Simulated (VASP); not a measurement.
# How thick must a slab of Pb(111) be?

How many layers does a slab of Pb(111) need before surface energy, work function and relaxation settle?

Program: VASP 6.6.1. Level of theory: PBE; plane waves and PAW (Pb). Results are calculated unless marked as measured.

### Step 1. The starting structure

It takes space group Fm-3m (No. 225, cubic). The conventional cell has a = 4.950 Å, b = 4.950 Å, c = 4.950 Å, α = 90.00°, β = 90.00°, γ = 90.00°. Nearest to Pb lie 12 Pb at 3.50 Å.

As a file:

```xyz
1
Lattice="0.0000 2.4750 2.4750 2.4750 0.0000 2.4750 2.4750 2.4750 0.0000" Properties=species:S:1:pos:R:3 pbc="T T T"
Pb    0.0000    0.0000    0.0000
```

### Step 2. The bulk reference, job relaxation, k-mesh 13×13×13

The bulk crystal is relaxed first, so that the slabs are cut at this functional's lattice.

INCAR

```
SYSTEM = Pb
PREC = Accurate
ENCUT = 420
EDIFF = 1E-06
NELM = 120
ISMEAR = 1
SIGMA = 0.15
LREAL = .FALSE.
ALGO = Normal
GGA = PE
NBANDS = 8
LORBIT = 11
LWAVE = .FALSE.
LCHARG = .FALSE.
KPAR = 4
IBRION = 2
NSW = 30
ISIF = 3
EDIFFG = -0.01
POTIM = 0.4
```

POSCAR

```
Pb
1.0
    0.0000000000      2.4750000000      2.4750000000
    2.4750000000      0.0000000000      2.4750000000
    2.4750000000      2.4750000000      0.0000000000
Pb
1
Direct
    0.0000000000      0.0000000000      0.0000000000
```

KPOINTS

```
Automatic mesh
0
Gamma
13 13 13
0 0 0
```

PAW data sets: Pb (PBE family, release 64).

The run is started by

```
$ mpirun -np 4 vasp_std
```

Output:

```text
[banner, memory and clock lines left out]
running    4 mpi-ranks, on    1 nodes
 distrk:  each k-point on    1 cores,    4 groups
 distr:  one band on    1 cores,    1 groups

 POSCAR found type information on POSCAR Pb
 POSCAR found :  1 types and       1 ions
 LDA part: xc-table for (Slater+PW92), standard interpolation
 POSCAR, INCAR and KPOINTS ok, starting setup
 FFT: planning ... GRIDC
 FFT: planning ... GRID_SOFT
 FFT: planning ... GRID
 WAVECAR not read
 entering main loop
       N       E                     dE             d eps       ncg     rms          rms(c)
DAV:   1     0.890089354044E+00    0.89009E+00   -0.12960E+03  1344   0.313E+02
DAV:   2    -0.352552135092E+01   -0.44156E+01   -0.42735E+01  1824   0.312E+01
DAV:   3    -0.357075005185E+01   -0.45229E-01   -0.45192E-01  1656   0.345E+00
DAV:   4    -0.357082599414E+01   -0.75942E-04   -0.75943E-04  2160   0.152E-01
DAV:   5    -0.357082604371E+01   -0.49568E-07   -0.49377E-07  1744   0.278E-03    0.484E+00
DAV:   6    -0.356437384213E+01    0.64522E-02   -0.17909E-03  1832   0.158E-01    0.298E+00
DAV:   7    -0.356063470508E+01    0.37391E-02   -0.51420E-03  1616   0.271E-01    0.201E-01
DAV:   8    -0.356069298434E+01   -0.58279E-04   -0.74302E-05  2032   0.474E-02    0.253E-02
DAV:   9    -0.356069352483E+01   -0.54048E-06   -0.13321E-06  1936   0.537E-03
   1 F= -.35606935E+01 E0= -.35604677E+01  d E =-.356069E+01
 curvature:   0.00 expect dE= 0.000E+00 dE for cont linesearch  0.000E+00
 trial: gam= 0.00000 g(F)=  0.181E-64 g(S)=  0.191E-01 ort = 0.000E+00 (trialstep = 0.100E+01)
 search vector abs. value=  0.191E-01
 bond charge predicted
       N       E                     dE             d eps       ncg     rms          rms(c)
DAV:   1    -0.357804953887E+01   -0.17357E-01   -0.27757E-01  1648   0.182E+00    0.622E-01
DAV:   2    -0.357286919323E+01    0.51803E-02   -0.58346E-03  1592   0.420E-01    0.316E-01
DAV:   3    -0.357007245004E+01    0.27967E-02   -0.70261E-03  1584   0.286E-01    0.298E-01
DAV:   4    -0.357005956605E+01    0.12884E-04   -0.67706E-05  2016   0.496E-02    0.339E-01
DAV:   5    -0.357016715215E+01   -0.10759E-03   -0.62633E-05  1656   0.369E-02    0.536E-02
DAV:   6    -0.357016652848E+01    0.62368E-06   -0.13932E-06  2088   0.619E-03
   2 F= -.35701665E+01 E0= -.35697898E+01  d E =-.947300E-02
 trial-energy change:   -0.009473  1 .order   -0.009802   -0.019126   -0.000478
 step:   1.0288(harm=  1.0256)  dis= 0.00000  next Energy=    -3.570173 (dE=-0.948E-02)
 bond charge predicted
       N       E                     dE             d eps       ncg     rms          rms(c)
DAV:   1    -0.357018077500E+01   -0.13623E-04   -0.25179E-04  1624   0.543E-02    0.123E-02
DAV:   2    -0.357017645947E+01    0.43155E-05   -0.48387E-06  1576   0.119E-02    0.664E-03
DAV:   3    -0.357017397149E+01    0.24880E-05   -0.54501E-06  1608   0.796E-03    0.800E-03
DAV:   4    -0.357017391203E+01    0.59464E-07   -0.50885E-08   792   0.143E-03
   3 F= -.35701739E+01 E0= -.35697904E+01  d E =-.948039E-02
 curvature:  -0.51 expect dE=-0.182E-06 dE for cont linesearch -0.182E-06
 trial: gam=-0.00432 g(F)=  0.237E-64 g(S)=  0.360E-06 ort = 0.830E-04 (trialstep = 0.101E+01)
 search vector abs. value=  0.107E-09
 reached required accuracy - stopping structural energy minimisation
```

The job ended after 3.4 s (4 MPI ranks of Intel Xeon 6975P-C (Granite Rapids), shared host; peak memory 0.54 GiB; 12 s of CPU time).

Lines that name or quote the potential files are left out of all logs, and their timing lines are given in words.

OUTCAR, selected parts (step 2):

```text
ion  position               nearest neighbor table
   1  0.000  0.000  0.000-

  LATTYP: Found a face centered cubic cell.
 ALAT       =     4.9500000000

 Subroutine GETGRP returns: Found 48 space group operations
 (whereof 48 operations were pure point group operations)

The static configuration has the point symmetry O_h .

 Found     84 irreducible k-points:

   k-points           NKPTS =     84   k-points in BZ     NKDIM =     84   number of bands    NBANDS=      8

   dimension x,y,z NGX =    24 NGY =   24 NGZ =   24
   dimension x,y,z NGXF=    48 NGYF=   48 NGZF=   48

   ENCUT  =  420.0 eV  30.87 Ry    5.56 a.u.   5.85  5.85  5.85*2*pi/ulx,y,z

   NELECT =       4.0000    total number of electrons

 k-points in reciprocal lattice and weights: Automatic mesh
   0.00000000  0.00000000  0.00000000       0.000
   0.07692308  0.00000000  0.00000000       0.004
   0.15384615  0.00000000  0.00000000       0.004
   0.23076923  0.00000000  0.00000000       0.004
   0.30769231  0.00000000  0.00000000       0.004
   0.38461538  0.00000000  0.00000000       0.004
   0.46153846  0.00000000  0.00000000       0.004
   0.07692308  0.07692308  0.00000000       0.003
   0.15384615  0.07692308  0.00000000       0.011
[...]
-0.30769231  0.46153846  0.15384615       0.011
  -0.30769231  0.46153846  0.23076923       0.011

 average (electrostatic) potential at core
       1 -43.1358

 E-fermi :   4.6099

 k-point     1 :       0.0000    0.0000    0.0000
  band No.  band energies     occupation
      1      -6.8683      2.00000
      2      11.6215      0.00000
      3      11.6215      0.00000
      4      11.6215      0.00000
      5      14.3201      0.00000
      6      15.2343      0.00000
    ...

 k-point     2 :       0.0769    0.0000    0.0000
  band No.  band energies     occupation
      1      -6.7600      2.00000
      2      10.3226      0.00000
      3      11.4829      0.00000
      4      11.4829      0.00000
      5      13.9450      0.00000
      6      15.8433      0.00000
    ...

 k-point     3 :       0.1538    0.0000    0.0000
  band No.  band energies     occupation
      1      -6.4369      2.00000
      2       8.0653      0.00000
      3      11.1435      0.00000
      4      11.1435      0.00000
      5      13.5351      0.00000
      6      16.6761      0.00000
    ...

  Total        0.0017638      0.0017638      0.0017638     -0.0000000     -0.0000000      0.0000000
  in kB        0.0888278      0.0888278      0.0888278     -0.0000000     -0.0000000      0.0000000
  external PRESSURE =       0.0888278 kB  Pullay stress =       0.0000000 kB

  energy-cutoff  :      420.00
  volume of cell :       31.81
      direct lattice vectors                 reciprocal lattice vectors
    -0.000000000  2.514939767  2.514939767    -0.198811918  0.198811918  0.198811918
     2.514939767 -0.000000000  2.514939767     0.198811918 -0.198811918  0.198811918
     2.514939767  2.514939767  0.000000000     0.198811918  0.198811918 -0.198811918

 POSITION                                       TOTAL-FORCE (eV/Angst)
 -----------------------------------------------------------------------------------
      0.00000      0.00000      0.00000         0.000000      0.000000     -0.000000
 -----------------------------------------------------------------------------------
    total drift:                                0.000000     -0.000000     -0.000000

  FREE ENERGIE OF THE ION-ELECTRON SYSTEM (eV)
  ---------------------------------------------------
  free  energy   TOTEN  =        -3.5701739120 eV

  energy  without entropy=       -3.5690233716  energy(sigma->0) =       -3.56979040

 reached required accuracy - stopping structural energy minimisation

 total charge
# of ion       s       p       d       tot
------------------------------------------
    1        1.737   1.283   0.064   3.084

[... 3 further parts left out ...]
```

CONTCAR:

```
Pb
   1.00000000000000
    -0.0000000000000000    2.5149397672767488    2.5149397672767488
     2.5149397672767488   -0.0000000000000000    2.5149397672767488
     2.5149397672767488    2.5149397672767488    0.0000000000000000
  Pb
     1
Direct
     0.0000000000000000    0.0000000000000000    0.0000000000000000
```

The data set Pb keeps the semicore shell frozen, which is cheaper and a little less accurate. The run keeps the 48 symmetry operations of its start, so it cannot find a distortion of lower symmetry.

Relaxation path:

```csv
step,energy less that of the first step (eV),largest force (eV/Å),pressure (GPa),volume (Å³)
1,0.0000,0.0000,2.15,30.32
2,-0.0095,0.0000,0.05,31.77
3,-0.0095,0.0000,0.01,31.81
```

```csv
"conventional cell, symmetrised",before,after,change
a (Å),4.950,5.030,+1.6 %
b (Å),4.950,5.030,+1.6 %
c (Å),4.950,5.030,+1.6 %
volume (Å³/atom),30.32,31.81,+4.9 %
```

The relaxed structure:

```xyz
1
Lattice="0.0000 2.5149 2.5149 2.5149 0.0000 2.5149 2.5149 2.5149 0.0000" Properties=species:S:1:pos:R:3 pbc="T T T"
Pb    0.0000    0.0000    0.0000
```

This step gave:

```
electronic cycles                               : 19
electrons                                       : 4
free energy (TOTEN)                             : -3.570 eV
energy at zero smearing                         : -3.570 eV
Fermi energy                                    : 4.610 eV
labelled metallic, from the levels on this mesh : yes
```

The run ended after 3 ionic steps, 0.009 eV below its first step, once forces and stress met EDIFFG = -0.01.

Energy at zero smearing: -3.56979 eV.

### Step 3. The bulk reference, job self-consistent run, k-mesh 16×16×16

INCAR

```
SYSTEM = Pb
PREC = Normal
ENCUT = 320
EDIFF = 1E-06
NELM = 120
ISMEAR = 1
SIGMA = 0.15
LREAL = .FALSE.
ALGO = Fast
GGA = PE
NBANDS = 8
LORBIT = 11
LWAVE = .FALSE.
LCHARG = .FALSE.
KPAR = 4
```

POSCAR

```
Pb
1.0
    0.0000000000      2.5149397673      2.5149397673
    2.5149397673      0.0000000000      2.5149397673
    2.5149397673      2.5149397673      0.0000000000
Pb
1
Direct
    0.0000000000      0.0000000000      0.0000000000
```

KPOINTS

```
Automatic mesh
0
Gamma
16 16 16
0 0 0
```

The run is started by

```
$ mpirun -np 4 vasp_std
```

Output:

```text
[... set-up lines as in an earlier step ...]
 entering main loop
       N       E                     dE             d eps       ncg     rms          rms(c)
DAV:   1     0.128094340865E+00    0.12809E+00   -0.10931E+03  2344   0.245E+02
DAV:   2    -0.354707691483E+01   -0.36752E+01   -0.35574E+01  3192   0.272E+01
DAV:   3    -0.358128871916E+01   -0.34212E-01   -0.34204E-01  2768   0.295E+00
DAV:   4    -0.358135463481E+01   -0.65916E-04   -0.65915E-04  3792   0.144E-01
[...]
RMM:   8    -0.357316894254E+01   -0.53398E-04   -0.15056E-04  2884   0.745E-02    0.167E-01
RMM:   9    -0.357319539578E+01   -0.26453E-04   -0.35505E-05  2655   0.354E-02    0.103E-01
RMM:  10    -0.357319623881E+01   -0.84302E-06   -0.30455E-06  2735   0.104E-02
   1 F= -.35731962E+01 E0= -.35730898E+01  d E =-.319455E-03
```

Run time: 1.4 s. Hardware: 4 MPI ranks; peak memory 0.45 GiB.

From OUTCAR (step 3):

```text
  Total       -0.0347249     -0.0347249     -0.0347249     -0.0000000     -0.0000000      0.0000000
  in kB       -1.7487939     -1.7487939     -1.7487939     -0.0000000     -0.0000000      0.0000000
  external PRESSURE =      -1.7487939 kB  Pullay stress =       0.0000000 kB

 POSITION                                       TOTAL-FORCE (eV/Angst)
 -----------------------------------------------------------------------------------
      0.00000      0.00000      0.00000         0.000000      0.000000      0.000000
 -----------------------------------------------------------------------------------
    total drift:                               -0.000000      0.000000      0.000000

  FREE ENERGIE OF THE ION-ELECTRON SYSTEM (eV)
  ---------------------------------------------------
  free  energy   TOTEN  =        -3.5731962388 eV

  energy  without entropy=       -3.5728767841  energy(sigma->0) =       -3.57308975

[... 3 further parts left out ...]
[key lines of the parts left out:]
E-fermi :   4.6335
```

Numbers from this step:

* electronic cycles: 10
* free energy (TOTEN): -3.573 eV
* energy at zero smearing: -3.573 eV
* Fermi energy: 4.633 eV

Energy at zero smearing: -3.57309 eV.

The run ends at a pressure of -0.17 GPa.

(Part 1 of 7 ends here.)

[Lines on the potential files, build, host, timing and source positions are cut from VASP's logs without a mark.]

[Logs are printed without paths, hosts, clocks, repeated set-up lines and the standing remarks that a program may print on its own settings, such as how far it seeks lower states.]

[Hosts, paths, dates, database ids (printed as entryN), source tags and the programs' standing remarks are cut or masked in the printed files.]

[Runs that stopped without an error message from VASP are left out.]

[In band tables of VASP the shares of atoms and orbitals are scaled to a sum of 1 inside the atoms' spheres.]
